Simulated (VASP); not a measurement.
# RuBrCl in VASP: further runs, part 2 of 2

VASP 6.6.1. The steps go on from the part before.

### Step 4. Relaxation of cell and atoms, PBE

This run uses another cell than the first one.

INCAR

```
PREC = Accurate ; ENCUT = 600
EDIFF = 1E-7 ; ISMEAR = -1
SIGMA = 0.02 ; LREAL = F
LASPH = T ; NELM = 80
ALGO = Normal ; ISIF = 3
LWAVE = F ; LCHARG = F
LDIPOL = T ; IDIPOL = 3
DIPOL = 0.5 0.5 0.500 ; GGA = PE
IBRION = 2 ; NSW = 80
EDIFFG = -0.005
```

KPOINTS

```
Automatic mesh
0
Gamma
  12 12 1
```

POSCAR

```
RuBrCl
1.0
    3.7872564400      0.0000000000      0.0000000000
   -1.8936282200      3.2798602877      0.0000000000
    0.0000000000      0.0000000000     18.0000000000
Ru Cl Br
1 1 1
Direct
    0.0000000000      0.0000000000      0.5000000000
    0.3333333333      0.6666666667      0.5854947952
    0.6666666667      0.3333333333      0.4145052048
```

Potentials or basis: VASP PAW PBE potentials, release 64 (Ru_pv, Cl, Br).

Command:

```console
> cat potpaw_PBE.64/Ru_pv/POTCAR potpaw_PBE.64/Cl/POTCAR potpaw_PBE.64/Br/POTCAR > POTCAR
> mpirun -np 1 vasp_std > vasp.out
```

OUTCAR:

```text
PREC = Accurate
   ENCUT = 600
   EDIFF = 1E-7
   ISMEAR = -1
   LREAL = F
   LASPH = T
   NELM = 80
   ISIF = 3
   GGA = PE
   IBRION = 2
   NSW = 80
   EDIFFG = -0.005

 ion  position               nearest neighbor table
   1  0.000  0.000  0.500-   2 2.67   3 2.67   3 2.67   2 2.67   3 2.67   2 2.67
   2  0.333  0.667  0.585-   1 2.67   1 2.67   1 2.67
   3  0.667  0.333  0.415-   1 2.67   1 2.67   1 2.67

  LATTYP: Found a hexagonal cell.
 ALAT       =     3.7872564400
 C/A-ratio  =     4.7527808811

  Lattice vectors:

 A1 = (   3.7872564400,   0.0000000000,   0.0000000000)
 A2 = (  -1.8936282200,   3.2798602877,   0.0000000000)
 A3 = (   0.0000000000,   0.0000000000,  18.0000000000)

Analysis of symmetry for initial positions (statically):
=====================================================================
 Subroutine PRICEL returns:
 Original cell was already a primitive cell.

 Routine SETGRP: Setting up the symmetry group for a
 hexagonal supercell.

 Subroutine GETGRP returns: Found  6 space group operations
 (whereof  6 operations were pure point group operations)
 out of a pool of 24 trial point group operations.

[... 268 lines left out ...]

 dipolmoment          -0.000000     -0.000000      0.056768 electrons x Angstroem

[... ionic steps 4 to 13 ...]

--------------------------------------- Ionic step       14  -------------------------------------------

 number of electron      27.9999999 magnetization

------------------------ aborting loop because EDIFF is reached ----------------------------------------
[... 71 lines left out ...]
 number of electron      27.9999999 magnetization

 dipolmoment           0.000000     -0.000000      0.045628 electrons x Angstroem

 Free energy of the ion-electron system (eV)
  ---------------------------------------------------
  ext. energy  EPLUGINS =         0.00000000
  ---------------------------------------------------
  free energy    TOTEN  =       -13.21021306 eV

  energy without entropy =      -13.21021306  energy(sigma->0) =      -13.21021306

 E-fermi :  -0.9183     XC(G=0):  -3.9606

 val. band max:       -1.4889769113   @ k =   0.1667   0.0833   0.0000
 cond. band min:      -0.3474895394   @ k =   0.2500   0.0000   0.0000
 fundamental gap:      1.1414873720
 Fermi energy:        -0.9183393361

 k-point     1 :       0.0000    0.0000    0.0000
  band No.  band energies     occupation
      1     -43.4772      2.00000
      2     -43.4772      2.00000
      3     -43.3898      2.00000
      4     -18.4660      2.00000
      5     -17.4530      2.00000
      6      -7.5205      2.00000
[... 388 lines left out ...]
     17       5.2458      0.00000
     18       5.8302      0.00000

------------------------ aborting loop because EDIFF is reached ----------------------------------------

 vacuum level on the upper side and lower side of the slab       (xc-potential included)         0.331        -0.348

  FORCE on cell =-STRESS in cart. coord.  units (eV):
  Direction    XX          YY          ZZ          XY          YZ          ZX
  --------------------------------------------------------------------------------------
  -------------------------------------------------------------------------------------
  Total       -0.0019614     -0.0019614      0.0013397     -0.0000000      0.0000000     -0.0000000
  in kB       -0.0165974     -0.0165974      0.0113365     -0.0000000      0.0000000     -0.0000000
  external PRESSURE =      -0.0072861 kB  Pullay stress =       0.0000000 kB
[... 18 lines left out ...]
  FREE ENERGIE OF THE ION-ELECTRON SYSTEM (eV)
  ---------------------------------------------------
  free  energy   TOTEN  =       -13.2102130620 eV

  energy  without entropy=      -13.2102130620  energy(sigma->0) =      -13.21021306

 reached required accuracy - stopping structural energy minimisation

 vacuum level on the upper side and lower side of the slab         3.715         3.014
```

CONTCAR:

```text
RuBrCl
   1.00000000000000
     3.6958323099564065   -0.0000000000000000    0.0000000000000000
    -1.8479161549782033    3.2006846685622001   -0.0000000000000000
     0.0000000000000000   -0.0000000000000002   16.0055622067723711
  Ru              Cl              Br
     1     1     1
Direct
     0.0000000000000000    0.0000000000000000    0.5013650262499967
     0.3333333332999970    0.6666666667000030    0.5784221511598866
     0.6666666667000030    0.3333333332999970    0.4202128225901167

  0.00000000E+00  0.00000000E+00  0.00000000E+00
  0.00000000E+00  0.00000000E+00  0.00000000E+00
  0.00000000E+00  0.00000000E+00  0.00000000E+00
```

It took 25 min on 1 thread of Oxide Virtual Turin-like, shared host; peak memory 0.42 GiB.

What came out:

| Item | Value |
| --- | --- |
| Free energy | -13.2102 eV |
| Relaxed cell | a = 3.696 Å, b = 3.696 Å, c = 16.006 Å, α = 90.00°, β = 90.00°, γ = 120.00° |
| Space group after relaxing (to 0.1 Å) | P3m1 (No. 156) |
| Energy gained by relaxing | 239.0 meV/atom |
| Ionic steps | 16 |
| Largest force after relaxing | 0.004 eV/Å |
| Band gap on the k mesh | 1.14 eV |

Forces in eV/Å, atoms in the order of the input:
```
Ru   0.000  0.000  0.000
Cl   0.000  0.000  0.004
Br   0.000  0.000 -0.003
```

Step by step:
```
step  energy change (eV)  largest force (eV/Å)  pressure (GPa)  volume (Å³)
   1              0.0000                2.0036           -3.45       223.59
   2             -0.5508                0.7681            2.82       175.56
   3             -0.6465                0.4320            0.26       186.78
   4             -0.6466                0.3902            0.39       186.09
   5             -0.6935                0.2612            0.22       187.73
   6             -0.7151                0.1569           -0.02       189.73
   7             -0.7152                0.1580           -0.01       189.64
   8             -0.7167                0.0534           -0.03       189.62
   9             -0.7168                0.0091           -0.04       189.62
  10             -0.7168                0.0267            0.06       188.98
  11             -0.7169                0.0065            0.00       189.35
  12             -0.7169                0.0063            0.00       189.36
  13             -0.7169                0.0023           -0.02       189.49
  14             -0.7169                0.0056            0.00       189.37
  15             -0.7169                0.0060           -0.01       189.37
  16             -0.7169                0.0037            0.00       189.33
```

Final structure:
```cif
data_structure
_symmetry_space_group_name_H-M 'P 1'
_symmetry_Int_Tables_number 1
_cell_length_a 3.6958
_cell_length_b 3.6958
_cell_length_c 16.0056
_cell_angle_alpha 90.000
_cell_angle_beta 90.000
_cell_angle_gamma 120.000
_cell_volume 189.33
loop_
_atom_site_label
_atom_site_type_symbol
_atom_site_fract_x
_atom_site_fract_y
_atom_site_fract_z
_atom_site_occupancy
Ru1 Ru 0.00000 0.00000 0.50136 1
Cl1 Cl 0.33333 0.66667 0.57842 1
Br1 Br 0.66667 0.33333 0.42021 1
```

Levels at points of the mesh, in eV from the valence-band top:
```csv
k point,band 11,band 12,band 13,band 14,band 15,band 16,band 17,band 18
"(0.00, 0.00, 0.00)",-3.00,-1.16,-1.16,-0.14,1.91,1.91,3.53,4.55
"(0.50, 0.00, 0.00)",-3.77,-1.08,-0.44,-0.30,1.83,1.85,5.33,5.52
```

Caveat: the volume moved by over 15 % at a fixed basis, so the end points are rough.

### Step 5. Summary

```csv
task,level,cell,cutoff (eV),gap on the mesh (eV),largest force (eV/Å)
single point,PBE,"a = 3.695, b = 3.695, c = 29.956 Å, angles 90.0, 90.0, 120.0°, 3 atoms, atomic positions A",520,1.14,0.01
single point,r2SCAN,"a = 3.662, b = 3.662, c = 29.956 Å, angles 90.0, 90.0, 120.0°, 3 atoms, atomic positions B",520,1.62,0.03
relaxation of cell and atoms,PBE,"relaxed from a = 3.787, b = 3.787, c = 18.000 Å, angles 90.0, 90.0, 120.0°, 3 atoms, atomic positions C",600,1.14,-
```

Alike in all rows: potentials or basis VASP PAW PBE potentials, release 64 (Ru_pv, Cl, Br); no spin polarisation; k mesh 12 × 12 × 1; smearing fermi-dirac 0.02 eV.

Caveats: the PAW data sets were made with another functional, which shifts forces and pressure a little (at least some runs); the volume moved by over 15 % at a fixed basis, so the end points are rough (at least some runs).

Total energies depend on the potentials used, so only differences within one code and one set of settings carry meaning.

A second look at the settings:

A setting needs another look in one of the VASP runs behind these results (RuBrCl, PBE, 12×12×1 mesh). ISIF = 3 relaxes the whole cell, including the vector across the vacuum. That length has no physical value to relax to, so the relaxed volume means nothing, and if the vacuum shrinks the periodic images begin to interact. Only the in-plane vectors should relax.

The run was repeated with this line in the INCAR, all else as before:

```
LATTICE_CONSTRAINTS = .TRUE. .TRUE. .FALSE.
```

|  | first run | second run |
| --- | --- | --- |
| length of the vector across the vacuum (Å) | 16.006 | 18.000 |
| relaxed length of the first cell vector (Å) | 3.696 | 3.695 |
| relaxed length of the second cell vector (Å) | 3.696 | 3.695 |
| gap on the k mesh (eV) | 1.14 | 1.14 |

The first run's third vector and volume are artefacts of the relaxation. The in-plane vectors agree to 0.002 Å, so those stand.

Both runs used VASP 6.6.1, the later one in a build with local bug fixes that don't change this comparison. The second took 14 min on one core of an Intel Xeon Platinum 8375C, on a shared host.
